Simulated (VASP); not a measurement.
# A VASP study of LaPr (RPBE + D3): structure first, properties next, part 2 of 7

Wanted: the relaxed cell of LaPr and its properties. The cell is invented: it takes the structure of a Materials Project entry for YSc (space group 187 there), with all of its atoms replaced by other elements, volume scaled by an estimate. It may not be a known or stable phase.

VASP 6.6.1, plane waves and PAW; the level of theory is named at each step.

So far: The starting structure; Rough relaxation of the start cell.

The structure was built from a prototype and need not be the compound's stable phase.

## 2. Rough relaxation of the start cell (continued)

Level of this step: RPBE with D3, spin-polarised from a ferromagnetic start (one magnetic atom a cell); plane waves and PAW (Pr, La); invented cell (VASP).

OUTCAR, selected parts (step 2):

```text
ion  position               nearest neighbor table
   1  0.000  0.000  0.000-
   2  0.333  0.667  0.500-

  LATTYP: Found a hexagonal cell.
 ALAT       =     3.8739820000
 C/A-ratio  =     1.5351878248

 Subroutine GETGRP returns: Found 12 space group operations
 (whereof 12 operations were pure point group operations)

The static configuration has the point symmetry D_3h.

 Found     10 irreducible k-points:

   k-points           NKPTS =     10   k-points in BZ     NKDIM =     10   number of bands    NBANDS=     19

   dimension x,y,z NGX =    20 NGY =   20 NGZ =   32
   dimension x,y,z NGXF=    40 NGYF=   40 NGZF=   64

   ENCUT  =  440.0 eV  32.34 Ry    5.69 a.u.   6.63  6.63 10.17*2*pi/ulx,y,z

   NELECT =      24.0000    total number of electrons

 k-points in reciprocal lattice and weights: Automatic mesh
   0.00000000  0.00000000  0.00000000       0.013
   0.20000000 -0.00000000  0.00000000       0.080
   0.40000000  0.00000000  0.00000000       0.080
   0.20000000  0.20000000  0.00000000       0.080
   0.40000000  0.20000000  0.00000000       0.080
   0.00000000  0.00000000  0.33333333       0.027
   0.20000000 -0.00000000  0.33333333       0.160
   0.40000000  0.00000000  0.33333333       0.160
   0.20000000  0.20000000  0.33333333       0.160
   0.40000000  0.20000000  0.33333333       0.160

 Edisp (eV)   -0.84295

 average (electrostatic) potential at core
       1 -72.1838       2 -96.6441

 E-fermi :   7.4934

 spin component 1
 k-point     1 :       0.0000    0.0000    0.0000
  band No.  band energies     occupation
    ...
      7      -8.3349      1.00000
      8      -8.3349      1.00000
      9       3.8183      1.00000
     10       5.3891      1.00000
     11       7.4399      0.71741
     12       7.5247      0.36939
     13       7.5697      0.20150
     14       7.5698      0.20143
     15       7.5914      0.13547
     16       7.5914      0.13537
    ...

 k-point     2 :       0.2000   -0.0000    0.0000
  band No.  band energies     occupation
    ...
      9       4.7916      1.00000
     10       6.1103      1.00000
     11       7.2206      1.03301
     12       7.3742      0.91813
     13       7.4693      0.60119
     14       7.5130      0.41744
     15       7.5281      0.35566
     16       7.6059      0.09737
     17       7.6384      0.03157
     18       8.1093     -0.00006
    ...

 k-point     3 :       0.4000    0.0000    0.0000
  band No.  band energies     occupation
    ...
      9       5.6334      1.00000
     10       5.9652      1.00000
     11       6.2887      1.00000
     12       7.4115      0.81619
     13       7.4310      0.75017
     14       7.4943      0.49617
     15       7.6060      0.09732
     16       7.7558     -0.03441
     17       7.7576     -0.03420
     18       7.7805     -0.03040
    ...

 k-point     4 :       0.2000    0.2000    0.0000
  band No.  band energies     occupation
    ...
     11       6.8246      1.00001
     12       6.8941      1.00010
     13       7.4023      0.84452
     14       7.4062      0.83274
     15       7.4898      0.51519
     16       7.5895      0.14078
     17       7.7195     -0.03391
     18       7.7680     -0.03271
     19       8.0272     -0.00053

 k-point     5 :       0.4000    0.2000    0.0000
  band No.  band energies     occupation
    ...
     10       6.4298      1.00000
     11       6.7589      1.00000
     12       7.3697      0.92810
     13       7.4446      0.69964
     14       7.4619      0.63124
     15       7.5387      0.31355
     16       7.6752     -0.01299
     17       7.7978     -0.02665
     18       7.8673     -0.01190
     19       8.2171     -0.00000

 k-point     6 :       0.0000    0.0000    0.3333
  band No.  band energies     occupation
    ...
      8      -8.3398      1.00000
      9       4.5791      1.00000
     10       5.5529      1.00000
     11       7.3280      0.99656
     12       7.4395      0.71918
     13       7.5784      0.17379
     14       7.5784      0.17372
     15       7.6219      0.06185
     16       7.6219      0.06178
     17       7.7448     -0.03530
    ...

 Edisp (eV)   -0.84362

  Total      -0.02682    -0.02682     0.06665     0.00000     0.00000     0.00000
  in kB      -0.62635    -0.62635     1.55686     0.00000     0.00000     0.00000
  external pressure =        0.10 kB  Pullay stress =        0.00 kB

  energy-cutoff  :      440.00
  volume of cell :       68.59
      direct lattice vectors                 reciprocal lattice vectors
     3.649993984 -0.000000000 -0.000000000     0.273973054  0.158178409 -0.000000000
    -1.824996992  3.160987659 -0.000000000     0.000000000  0.316356819 -0.000000000
     0.000000000  0.000000000  5.945333064     0.000000000  0.000000000  0.168199155

 POSITION                                       TOTAL-FORCE (eV/Angst)
 -----------------------------------------------------------------------------------
      0.00000      0.00000      0.00000        -0.000000     -0.000000      0.000000
     -0.00000      2.10733      2.97267         0.000000      0.000000     -0.000000
 -----------------------------------------------------------------------------------
    total drift:                                0.000024     -0.000014     -0.000000

  FREE ENERGIE OF THE ION-ELECTRON SYSTEM (eV)
  ---------------------------------------------------
  free  energy   TOTEN  =       -10.2324309813 eV

  energy  without entropy=      -10.1917552827  energy(sigma->0) =      -10.21887242

 reached required accuracy - stopping structural energy minimisation

 total charge
# of ion       s       p       d       f       tot
--------------------------------------------------
    1        2.000   5.294   0.599   2.174  10.066
    2        2.061   5.562   0.926   0.101   8.650
--------------------------------------------------
tot          4.060  10.855   1.526   2.274  18.715

 magnetization (x)
# of ion       s       p       d       f       tot
--------------------------------------------------
    1       -0.006  -0.027   0.249   2.125   2.341
    2        0.005   0.010   0.128   0.042   0.185
--------------------------------------------------
tot         -0.001  -0.017   0.377   2.167   2.526

[... 6 further parts left out ...]
```

The magnetic state follows from one typed start and may not be the lowest. The k-mesh is coarse for a metal. Without U or exact exchange f electrons of an open shell on Pr come out too delocalised, which can shrink the cell and pin f bands at the Fermi level. In some ionic steps the electronic loop met its limit (NELM), so the energies of those steps, and differences from them, are uncertain. LASPH is off, so gradient terms of the non-spherical density inside the spheres are left out; for open d or f shells this can shift gaps and moments. This relaxation is a rough one on cheap settings, only to bring the start near its minimum. The PAW data sets were made with PBE, which is usual practice but a small mismatch for other functionals. After so large a change of volume the plane waves of the start cell no longer fit, so the final stress carries a basis-set error. Dispersion corrections of this kind ignore metallic screening and tend to overbind metals. The run keeps the 12 symmetry operations of its start, so it cannot find a distortion of lower symmetry.

Relaxation path:

```
step  energy less that of the first step (eV)  largest force (eV/Å)  pressure (GPa)  volume (Å³)
   1                                   0.0000                0.0000           -5.07        77.30
   2                                  -3.0883                0.0000           17.46        64.41
   3                                  -1.2484                0.0000          -64.19        73.81
   4                                  -3.8434                0.0000          337.30        66.15
   5                                  -0.4362                0.0000           21.64        72.43
   6                                  -2.9991                0.0000           -0.07        72.77
   7                                  -3.1165                0.0000           -0.65        72.69
   8                                  -3.1193                0.0000           -1.07        72.56
   9                                  -3.1278                0.0000           -0.92        71.98
  10                                  -3.1445                0.0000           -0.38        70.22
  11                                  -3.1465                0.0000           -0.15        69.62
  12                                  -3.1466                0.0000           -0.42        69.71
  13                                  -3.1484                0.0000            1.87        68.46
  14                                  -3.1471                0.0000           -2.17        69.47
  15                                  -3.1482                0.0000           -0.18        68.92
  16                                  -3.1484                0.0000           -0.28        68.89
  17                                  -3.1486                0.0000           -0.17        68.67
  18                                  -3.1487                0.0000            0.30        68.57
  19                                  -3.1488                0.0000           -0.60        68.64
  20                                  -3.1488                0.0000            0.01        68.59
```

```
conventional cell, symmetrised  before  after   change
                         a (Å)   3.874  3.650   -5.8 %
                         b (Å)   3.874  3.650   -5.8 %
                         c (Å)   5.947  5.945   -0.0 %
              volume (Å³/atom)   38.65  34.30  -11.3 %
```

Final coordinates:

```xyz
2
Lattice="3.6500 0.0000 0.0000 -1.8250 3.1610 0.0000 0.0000 0.0000 5.9453" Properties=species:S:1:pos:R:3 pbc="T T T"
Pr    0.0000    0.0000    0.0000
La    0.0000    2.1073    2.9727
```

This step gave:

```yaml
electrons: 24
bands: 19
irreducible_k_points: 10
symmetry_operations: 12
free_energy_toten: -10.23 eV
energy_at_zero_smearing: -10.22 eV
fermi_energy: 7.493 eV
pressure: 0.01014 GPa
moment_of_the_cell_from_the_last_line_of_the_log: 3.506 μB
metallic_judged_on_the_points_sampled: yes
scf_cycles_over_all_ionic_steps: 733
```

Spin moment in the PAW sphere by atom:

```
atom  spin moment in the PAW sphere (μB)
 Pr1                                2.34
 La2                                0.18
```

It ends with forces that vanish by symmetry and a pressure of 0.01 GPa.

Wall times in the study that this comes from, which may hold more runs than are used here (VASP, RPBE with dispersion, spin-polarised, LaPr, 2 atoms, cutoff 440 eV), all on 1 MPI rank of Intel Xeon 6975P-C (Granite Rapids), shared host:

| run | k-mesh | runs | wall time |
| --- | --- | --- | --- |
| cell relaxation | 5×5×3 | 1 | 5.7 min |
| cell relaxation | 7×7×4 | 2 | 9.4 to 10 min each |
| SCF | 7×7×4 | 1 | 68 s |
| SCF and bands | 7×7×4 | 1 | 3.8 min |
| SCF and DOS | 10×10×6 | 1 | 2.9 min |

## Rerun: too few bands and LASPH was left off

The log of the cell relaxation of LaPr at RPBE with D3 with PREC = Normal has this warning:

```text
 -----------------------------------------------------------------------------
|                                                                             |
|               ----> ADVICE to this user running VASP <----                  |
|                                                                             |
|     Your highest band is occupied at some k-points! Unless you are          |
|     performing a calculation for an insulator or semiconductor, without     |
|     unoccupied bands, you have included TOO FEW BANDS!! Please increase     |
|     the parameter NBANDS in file INCAR to ensure that the highest band      |
|     is unoccupied at all k-points. It is always recommended to include      |
|     a few unoccupied bands to accelerate the convergence of                 |
|     molecular-dynamics runs (even for insulators or semiconductors),        |
|     since the presence of unoccupied bands improves wavefunction            |
|     prediction and helps to suppress 'band-crossings'.                      |
|                                                                             |
 -----------------------------------------------------------------------------
```

With 19 bands, the top one's occupation isn't zero at some k points. With no empty band above it, the run can't tell whether further states should be occupied. If they should, the Fermi level and all that follows from it are off.

The input of the same run doesn't set LASPH, which is off by default. Inside the PAW spheres, exchange and correlation then miss part of what the density's non-spherical shape contributes. That usually matters most for d and f shells, such as those of Pr and La, and VASP doesn't warn of it.

The rerun has more bands and turns LASPH on. Changes to INCAR:

```diff
-NBANDS = 19
+NBANDS = 40
+KPAR = 2
+LASPH = .TRUE.
```

KPAR shares the k points among the ranks. Started by `mpirun -np 2 vasp_std`, it ends with:

```text
RMM:   7    -0.956842354169E+01    0.10383E-03   -0.50716E-05  1565   0.749E-02    0.141E-01
RMM:   8    -0.956838700574E+01    0.36536E-04   -0.63018E-05  1620   0.707E-02    0.367E-02
RMM:   9    -0.956839666284E+01   -0.96571E-05   -0.25508E-05  1492   0.376E-02
  12 F= -.10399702E+02 E0= -.10396664E+02  d E =-.506720E-03  mag=     2.4957
 curvature:  -2.26 expect dE=-0.683E-03 dE for cont linesearch -0.129E-04
 trial: gam= 1.04495 g(F)=  0.597E-43 g(S)=  0.303E-03 ort =-0.431E-04 (trialstep = 0.792E+00)
 search vector abs. value=  0.568E-03
 reached required accuracy - stopping structural energy minimisation
```

The runs of the test:

| run | bands | LASPH | volume (Å³/atom) | lattice constant a (Å) | lattice constant c (Å) | largest atomic moment (μB) | wall time |
| --- | --- | --- | --- | --- | --- | --- | --- |
| first run | 19 | off | 34.297 | 3.650 | 5.945 | 2.341 | 5.7 min |
| the same again | 19 | off | 34.544 | 3.676 | 5.903 | 2.253 | 4.6 min |
| test | 32 | on | 34.633 | 3.712 | 5.805 | 2.182 | 5 min |
| rerun | 40 | on | 34.748 | 3.707 | 5.840 | 2.133 | 4.9 min |

The warning on the bands is gone from the rerun's log. The first run was on 1 MPI rank of Intel Xeon 6975P-C (Granite Rapids), shared host. The new runs used another build of VASP 6.6.1, on 2 MPI ranks of AMD EPYC (Zen 4) in a virtual machine, shared host.

The volume goes from 34.297 to 34.748 Å³/atom (+1.3 %), the lattice constant a goes from 3.650 to 3.707 Å (+1.6 %) and the lattice constant c goes from 5.945 to 5.840 Å (-1.8 %). The rerun also ends with another magnetic moment than the first run. An open f shell has many self-consistent states close together, and a small change of settings can tip a run from one into another. So part of these changes can be a change of state, and no run here is shown to hold the lowest.

The new values don't simply replace the first ones. The rerun ends 13 meV a cell below the test before it, so the two hold different electronic states, and their series shows no convergence.

(Continued in part 3 of 7.)

[Lines on the potential files, build, host, timing and source positions are cut from VASP's logs without a mark.]

[Logs are printed without paths, hosts, clocks, repeated set-up lines and the standing remarks that a program may print on its own settings, such as how far it seeks lower states.]

[Hosts, paths, dates, database ids (printed as entryN), source tags and the programs' standing remarks are cut or masked in the printed files.]

[In band tables of VASP the shares of atoms and orbitals are scaled to a sum of 1 inside the atoms' spheres.]
